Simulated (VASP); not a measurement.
# Ho3N in VASP: further runs, part 2 of 2

VASP 6.6.1.

## 4. Relaxation of cell and atoms, PBE

This run uses another cell than the first one, of 23.88 Å³/atom.

INCAR reads:

```
PREC = Accurate
ENCUT = 600
EDIFF = 1E-7
ISMEAR = 0
SIGMA = 0.2
LREAL = False
LASPH = True
NELM = 200
ALGO = Normal
ISIF = 3
LWAVE = False
LCHARG = False
GGA = PE
IBRION = 2
NSW = 36
EDIFFG = -0.08
GGA_COMPAT = False
NELMIN = 4
LMAXMIX = 6
```

KPOINTS reads:

```
regular mesh
0
Gamma
  4 4 4
```

POSCAR reads:

```
Ho3N
1.0
    4.5710698700      0.0000000000      0.0000000000
    0.0000000000      4.5710698700      0.0000000000
    0.0000000000      0.0000000000      4.5710698700
Ho N
3 1
Direct
    0.5000000000      0.0000000000      0.0000000000
    0.0000000000      0.5000000000      0.0000000000
    0.0000000000      0.0000000000      0.5000000000
    0.0000000000      0.0000000000      0.0000000000
```

Potentials or basis: VASP PAW PBE potentials, release 64 (Ho_3, N), 4f in core.

On the command line:

```bash
$ cat potpaw_PBE.64/Ho_3/POTCAR potpaw_PBE.64/N/POTCAR > POTCAR
$ mpirun -np 1 vasp_std > vasp.out
```

OUTCAR:

```text
PREC = Accurate
   ENCUT = 600
   EDIFF = 1E-7
   ISMEAR = 0
   LREAL = False
   LASPH = True
   NELM = 200
   ISIF = 3
   GGA = PE
   IBRION = 2
   NSW = 36
   EDIFFG = -0.08
   NELMIN = 4

 ion  position               nearest neighbor table
   1  0.500  0.000  0.000-   4 2.29   4 2.29   2 3.23   3 3.23   2 3.23   2 3.23   3 3.23   3 3.23
                             3 3.23   2 3.23
   2  0.000  0.500  0.000-   4 2.29   4 2.29   1 3.23   3 3.23   1 3.23   3 3.23   3 3.23   3 3.23
                             1 3.23   1 3.23
   3  0.000  0.000  0.500-   4 2.29   4 2.29   1 3.23   1 3.23   2 3.23   2 3.23   2 3.23   2 3.23
                             1 3.23   1 3.23
   4  0.000  0.000  0.000-   1 2.29   2 2.29   3 2.29   3 2.29   2 2.29   1 2.29

  LATTYP: Found a simple cubic cell.
 ALAT       =     4.5710698700

  Lattice vectors:

 A1 = (   4.5710698700,   0.0000000000,   0.0000000000)
 A2 = (   0.0000000000,   4.5710698700,   0.0000000000)
 A3 = (   0.0000000000,   0.0000000000,   4.5710698700)

Analysis of symmetry for initial positions (statically):
=====================================================================
 Subroutine PRICEL returns:
 Original cell was already a primitive cell.

 Routine SETGRP: Setting up the symmetry group for a
 simple cubic supercell.

 Subroutine GETGRP returns: Found 48 space group operations
 (whereof 48 operations were pure point group operations)
 out of a pool of 48 trial point group operations.

The static configuration has the point symmetry O_h .

Analysis of symmetry for dynamics (positions and initial velocities):
=====================================================================
 Subroutine PRICEL returns:
 Original cell was already a primitive cell.

 Routine SETGRP: Setting up the symmetry group for a
 simple cubic supercell.

 Subroutine GETGRP returns: Found 48 space group operations
 (whereof 48 operations were pure point group operations)
 out of a pool of 48 trial point group operations.

The dynamic configuration has the point symmetry O_h .

 Subroutine INISYM returns: Found 48 space group operations
 (whereof 48 operations are pure point group operations),
 and found     1 'primitive' translations

----------------------------------------------------------------------------------------

                                     Primitive cell

  volume of cell :      95.5110

  direct lattice vectors                    reciprocal lattice vectors
     4.571069870  0.000000000  0.000000000     0.218767166  0.000000000  0.000000000
     0.000000000  4.571069870  0.000000000     0.000000000  0.218767166  0.000000000
     0.000000000  0.000000000  4.571069870     0.000000000  0.000000000  0.218767166

  length of vectors
     4.571069870  4.571069870  4.571069870     0.218767166  0.218767166  0.218767166

  position of ions in fractional coordinates (direct lattice)
     0.500000000  0.000000000  0.000000000
     0.000000000  0.500000000  0.000000000
     0.000000000  0.000000000  0.500000000
     0.000000000  0.000000000  0.000000000

  ion indices of the primitive-cell ions
   primitive index   ion index
                 1           1
                 2           2
                 3           3
                 4           4

----------------------------------------------------------------------------------------

 KPOINTS: regular mesh

Automatic generation of k-mesh.
 Grid dimensions read from file:
 generate k-points for:    4    4    4

 Generating k-lattice:

  Cartesian coordinates                     Fractional coordinates (reciprocal lattice)
     0.054691791  0.000000000  0.000000000     0.250000000  0.000000000  0.000000000
     0.000000000  0.054691791  0.000000000     0.000000000  0.250000000  0.000000000
     0.000000000  0.000000000  0.054691791     0.000000000  0.000000000  0.250000000

  Length of vectors
     0.054691791  0.054691791  0.054691791

  Shift w.r.t. Gamma in fractional coordinates (k-lattice)
     0.000000000  0.000000000  0.000000000

 Subroutine IBZKPT returns following result:
 ===========================================

 Found     10 irreducible k-points:

 Following reciprocal coordinates:
            Coordinates               Weight
  0.000000  0.000000  0.000000      1.000000
  0.250000  0.000000  0.000000      6.000000
  0.500000  0.000000  0.000000      3.000000
  0.250000  0.250000  0.000000     12.000000
  0.500000  0.250000  0.000000     12.000000
  0.500000  0.500000  0.000000      3.000000
  0.250000  0.250000  0.250000      8.000000
  0.500000  0.250000  0.250000     12.000000
  0.500000  0.500000  0.250000      6.000000
  0.500000  0.500000  0.500000      1.000000
   k-points           NKPTS =     10   k-points in BZ     NKDIM =     10   number of bands    NBANDS=     20
   number of dos      NEDOS =    301   number of ions     NIONS =      4
   total plane-waves  NPLWV =  64000
   dimension x,y,z NGX =    40 NGY =   40 NGZ =   40
   dimension x,y,z NGXF=    80 NGYF=   80 NGZF=   80
   ions per type =               3   1
   NGX,Y,Z   is equivalent  to a cutoff of  14.55, 14.55, 14.55 a.u.
   NGXF,Y,Z  is equivalent  to a cutoff of  29.10, 29.10, 29.10 a.u.
 SYSTEM =  unknown system
   PREC   = accura    normal or accurate (medium, high low for compatibility)
   ISTART =      0    job   : 0-new  1-cont  2-samecut
   ICHARG =      2    charge: 1-file 2-atom 10-const
   ISPIN  =      1    spin polarized calculation?
   LNONCOLLINEAR =      F non collinear calculations
   LSORBIT =      F    spin-orbit coupling
   LASPH  =      T    aspherical Exc in radial PAW
   ENCUT  =  600.0 eV  44.10 Ry    6.64 a.u.   9.13  9.13  9.13*2*pi/ulx,y,z
   NELM   =    200;   NELMIN=  4; NELMDL= -5     # of ELM steps
   EDIFF  = 0.1E-06   stopping-criterion for ELM
   LREAL  =      F    real-space projection
   EDIFFG = -.8E-01   stopping-criterion for IOM
   NSW    =     36    number of steps for IOM
   IBRION =      2    ionic relax: 0-MD 1-quasi-New 2-CG
   NFREE  =      1    steps in history (QN), initial steepest desc. (CG)
   ISIF   =      3    stress and relaxation
   ISYM   =      2    0-nonsym 1-usesym 2-fastsym
   POTIM  = 0.5000    time-step for ionic-motion
   TEBEG  =    0.0;   TEEND  =   0.0 temperature during run
   PSTRESS=    0.0 pullay stress
   NELECT =      32.0000    total number of electrons
   NUPDOWN=      -1.0000    fix difference up-down
   EMIN   =  10.00;   EMAX   =-10.00  energy-range for DOS
   EFERMI =   0.00;   METHOD = LEGACY
   ISMEAR =     0;   SIGMA  =   0.20  broadening in eV -4-tet -1-fermi 0-gaus
   EFERMI_NEDOS =   21; number of points for ismear=-14 and -15
   IALGO  =     38    algorithm
   IMIX   =      4    mixing-type and parameters
     AMIX     =   0.40;   BMIX     =  1.00
     AMIX_MAG =   1.60;   BMIX_MAG =  1.00
  volume/ion in A,a.u.               =      23.88       161.14
  Fermi-wavevector in a.u.,A,eV,Ry     =   1.137034  2.148684 17.590257  1.292847
  Thomas-Fermi vector in A             =   2.273740
   LORBIT       =      0    0 simple, 1 ext, 2 COOP (PROOUT), +10 PAW based schemes
   GGA     = PE    functional components
   LHFCALC =     F    Hartree Fock is set to
   AEXX    =    0.0000 exact exchange contribution
   IVDW    =     0    specifies the selected vdW correction
   LEPSILON=     F    determine dielectric tensor
   LRPA    =     F    only Hartree local field effects (RPA)
 conjugate gradient relaxation of ions
 non-spin polarized calculation
 Gauss-broadening in eV      SIGMA  =   0.20
  energy-cutoff  :      600.00
  volume of cell :       95.51
 maximum number of plane-waves:      3218
 NGX is ok and might be reduce to    40
   NGX = 19   NGY = 19   NGZ = 19

--------------------------------------- Ionic step        1  -------------------------------------------

 number of electron      32.0000005 magnetization

 Free energy of the ion-electron system (eV)
  ---------------------------------------------------
  ext. energy  EPLUGINS =         0.00000000
  ---------------------------------------------------
  free energy    TOTEN  =       -22.70048070 eV

  energy without entropy =      -22.56741681  energy(sigma->0) =      -22.63394876

 E-fermi :   3.2592     XC(G=0): -10.0156

 val. band max:        3.2131095071   @ k =   0.2500   0.2500   0.2500
 cond. band min:       3.2923934562   @ k =   0.2500   0.2500   0.0000
 fundamental gap:      0.0792839492
 Fermi energy:         3.2591671280

 k-point     1 :       0.0000    0.0000    0.0000
  band No.  band energies     occupation
      1     -21.1326      2.00000
      2     -21.1326      2.00000
      3     -21.1326      2.00000
      4     -20.4683      2.00000
      5     -20.4683      2.00000
      6     -20.4683      2.00000
[... 12 lines left out ...]
     19       2.3945      2.00000
[... 279 lines left out ...]
  energy  without entropy=      -22.8017636555  energy(sigma->0) =      -22.87469557

--------------------------------------- Ionic step        3  -------------------------------------------

 number of electron      31.9999999 magnetization

 Free energy of the ion-electron system (eV)
  ---------------------------------------------------
  ext. energy  EPLUGINS =         0.00000000
  ---------------------------------------------------
  free energy    TOTEN  =       -23.14641595 eV

  energy without entropy =      -23.00211672  energy(sigma->0) =      -23.07426633

 E-fermi :   2.6109     XC(G=0):  -9.4484

 val. band max:        2.5452449662   @ k =   0.2500   0.2500   0.2500
 cond. band min:       2.6182428183   @ k =   0.5000   0.5000   0.2500
 fundamental gap:      0.0729978521
 Fermi energy:         2.6108810892

 k-point     1 :       0.0000    0.0000    0.0000
  band No.  band energies     occupation
      1     -21.9177      2.00000
      2     -21.9177      2.00000
      3     -21.9177      2.00000
      4     -21.5277      2.00000
      5     -21.5277      2.00000
      6     -21.5277      2.00000
[... 12 lines left out ...]
     19       1.9724      1.99999
[... 237 lines left out ...]
  FREE ENERGIE OF THE ION-ELECTRON SYSTEM (eV)
  ---------------------------------------------------
  free  energy   TOTEN  =       -23.1464159523 eV

  energy  without entropy=      -23.0021167156  energy(sigma->0) =      -23.07426633

 reached required accuracy - stopping structural energy minimisation
```

OSZICAR:

```text
N       E                     dE             d eps       ncg     rms          rms(c)
DAV:   1     0.309954725996E+03    0.30995E+03   -0.14339E+04   448   0.169E+03
DAV:   2     0.173980742609E+02   -0.29256E+03   -0.28644E+03   608   0.797E+02
DAV:   3    -0.230590815295E+02   -0.40457E+02   -0.37499E+02   688   0.191E+02
[... 35 lines left out ...]
DAV:   7    -0.231464335719E+02    0.15560E-03   -0.18784E-03   660   0.267E-01    0.490E-02
DAV:   8    -0.231464190122E+02    0.14560E-04   -0.26905E-04   688   0.102E-01    0.155E-02
DAV:   9    -0.231464160818E+02    0.29304E-05   -0.25189E-05   688   0.318E-02    0.275E-03
DAV:  10    -0.231464160259E+02    0.55813E-07   -0.13691E-06   636   0.101E-02    0.126E-03
DAV:  11    -0.231464159523E+02    0.73681E-07   -0.32906E-08   324   0.222E-03
   3 F= -.23146416E+02 E0= -.23074266E+02  d E =-.445935E+00
```

It took 54 s on 1 thread of Intel Xeon 6975P-C (Granite Rapids), shared host; peak memory 0.24 GiB.

Results:

- Free energy: -23.1464 eV
- Relaxed volume: 27.41 Å³/atom
- Relaxed cell: a = 4.786 Å, b = 4.786 Å, c = 4.786 Å, α = 90.00°, β = 90.00°, γ = 90.00°
- Space group after relaxing (to 0.1 Å): Pm-3m (No. 221)
- Energy gained by relaxing: 111.5 meV/atom
- Ionic steps: 3
- Pressure after relaxing: 0.0 GPa
- Band gap on the k mesh: zero (bands 16 and 17 overlap by 1.42 eV)

The path:
| step | energy change (eV) | largest force (eV/Å) | pressure (GPa) | volume (Å³) |
| --- | --- | --- | --- | --- |
| 1 | 0.0000 | 0.0000 | 11.42 | 95.51 |
| 2 | -0.2471 | 0.0000 | -5.12 | 121.02 |
| 3 | -0.4459 | 0.0000 | -0.05 | 109.65 |

Final structure:
```cif
data_structure
_symmetry_space_group_name_H-M 'P 1'
_symmetry_Int_Tables_number 1
_cell_length_a 4.7863
_cell_length_b 4.7863
_cell_length_c 4.7863
_cell_angle_alpha 90.000
_cell_angle_beta 90.000
_cell_angle_gamma 90.000
_cell_volume 109.65
loop_
_atom_site_label
_atom_site_type_symbol
_atom_site_fract_x
_atom_site_fract_y
_atom_site_fract_z
_atom_site_occupancy
Ho1 Ho 0.50000 0.00000 0.00000 1
Ho2 Ho 0.00000 0.50000 0.00000 1
Ho3 Ho 0.00000 0.00000 0.50000 1
N1 N 0.00000 0.00000 0.00000 1
```

Caveat: spin-orbit coupling is left out, which moves the levels of the heavy elements; the 4f electrons are frozen in the core, so they carry no moment and show no levels; the run has no spin polarisation. Spin polarisation is off, so any magnetic state and its effect on volume and gap are missing.

## 5. Single point, PBE

This run uses another cell than the first one, of 27.15 Å³/atom.

INCAR reads:

```
SYSTEM = Ho3N
  PREC = Accurate
  ENCUT = 600
  EDIFF = 1E-6
  ISMEAR = 0
  SIGMA = 0.2
  LREAL = .False.
  LASPH = .True.
  NELM = 200
  ALGO = Normal
  ISIF = 2
  LWAVE = .False.
  LCHARG = .False.
  GGA = PE
  NBANDS = 24
  GGA_COMPAT = .False.
  LMAXMIX = 6
```

KPOINTS reads:

```
Automatic mesh
0
Gamma
  5 4 4
  0 0 0
```

POSCAR reads:

```
Ho3N
1.0
    4.7640869173      0.0000000000      0.0000000000
    0.0000000000      3.3486568220      3.4041157787
    0.0000000000     -3.3486568220      3.4041157787
Ho N
3 1
Direct
    0.5000000000      0.2697578589      0.7696465175
    0.5000000000      0.7696465175      0.2697578589
    0.0000000000      0.7698901975      0.7698901975
    0.5000000000      0.7697667261      0.7697667261
```

On the command line:

```bash
$ cat potpaw_PBE.64/Ho_3/POTCAR potpaw_PBE.64/N/POTCAR > POTCAR
$ mpirun -np 1 vasp_std > vasp.out
```

Wall time 37 s (1 thread of Intel Xeon 6975P-C (Granite Rapids), shared host); peak memory 0.27 GiB.

Results (log left out):

```
Free energy            : -23.1627 eV
Pressure               : 0.6 GPa
Largest force          : 0.003 eV/Å
Band gap on the k mesh : zero (bands 16 and 17 overlap by 1.36 eV)
```

Forces in eV/Å, atoms in the order of the input:
```
Ho   0.000 -0.001  0.002
Ho   0.000  0.001  0.002
Ho   0.000  0.000 -0.003
N    0.000  0.000  0.000
```

Stress tensor (GPa, compression positive):
```
0.55 0.00 0.00
0.00 0.81 0.00
0.00 0.00 0.44
```

Levels at points of the mesh, in eV from the Fermi level:
```tsv
k point	band 12	band 13	band 14	band 15	band 16	band 17	band 18	band 19	band 20	band 21
(0.00, 0.00, 0.00)	-2.38	-2.36	-2.35	-0.85	-0.84	-0.67	-0.64	-0.60	3.47	3.57
(0.00, 0.50, 0.00)	-2.83	-2.81	-2.10	-1.60	-0.27	0.42	0.43	0.78	1.96	2.57
(0.00, 0.50, 0.50)	-4.96	-3.23	-0.53	-0.49	-0.41	0.61	1.38	1.47	1.48	1.59
```

Caveat: spin-orbit coupling is left out, which moves the levels of the heavy elements; the 4f electrons are frozen in the core, so they carry no moment and show no levels; the run has no spin polarisation. Spin polarisation is off, so any magnetic state and its effect on volume and gap are missing.

## 6. Summary

```csv
task,cell,k mesh,gap on the mesh (eV),pressure (GPa),relaxed volume (Å³/atom)
relaxation of cell and atoms,"relaxed from a = 4.303 Å, 4 atoms, atomic positions A",5 × 5 × 5,-,0.3,21.16
single point,"a = 6.730 Å, angles 60.0°, 8 atoms, atomic positions B",3 × 3 × 3,none,1.0,-
relaxation of cell and atoms,"relaxed from a = 4.571 Å, 4 atoms, atomic positions C",4 × 4 × 4,none,0.0,27.41
single point,"a = 4.764, b = 4.775, c = 4.775 Å, angles 89.1, 90.0, 90.0°, 4 atoms, atomic positions D",5 × 4 × 4,none,0.6,-
```

Alike in all rows: level PBE; potentials or basis VASP PAW PBE potentials, release 64 (Ho_3, N), 4f in core; no spin polarisation; cutoff (eV) 600; smearing gaussian 0.2 eV.

Caveats: some runs use coarse meshes; spin-orbit coupling is left out, which moves the levels of the heavy elements; the 4f electrons are frozen in the core, so they carry no moment and show no levels; the run has no spin polarisation; the highest band isn't always empty, so the run may have too few bands (at least some runs).

Absolute energies hang on the potentials; compare differences alone.

The gap in the log of VASP goes by the Fermi energy; the results here count the filled bands.

A second look at the settings:

The output of one of the VASP runs behind these results (Ho3N, PBE, 5×5×5 mesh; its input isn't in this part, but step 6 uses its results) holds a warning:

```
Your highest band is occupied at some k-points! Unless you are
performing a calculation for an insulator or semiconductor, without
unoccupied bands, you have included TOO FEW BANDS!! Please increase
the parameter NBANDS in file INCAR to ensure that the highest band
is unoccupied at all k-points. It is always recommended to include
a few unoccupied bands to accelerate the convergence of
molecular-dynamics runs (even for insulators or semiconductors),
since the presence of unoccupied bands improves wavefunction
prediction and helps to suppress 'band-crossings'.
```

With 20 bands the highest one wasn't always empty. A run without an empty band can't tell whether further states should be occupied, and if they should, its results are off.

The run was repeated with this line in the INCAR, and nothing else changed:

```
NBANDS = 28
```

The warning no longer appears.

|  | first run | second run |
| --- | --- | --- |
| relaxed volume per atom (Å³) | 21.16 | 21.16 |

Here the values hardly move, which could only be known by checking.

Both runs used VASP 6.6.1, the later one in a build with local bug fixes. The second took 49 s on one core of an Intel Xeon Platinum 8259CL, on a shared host.
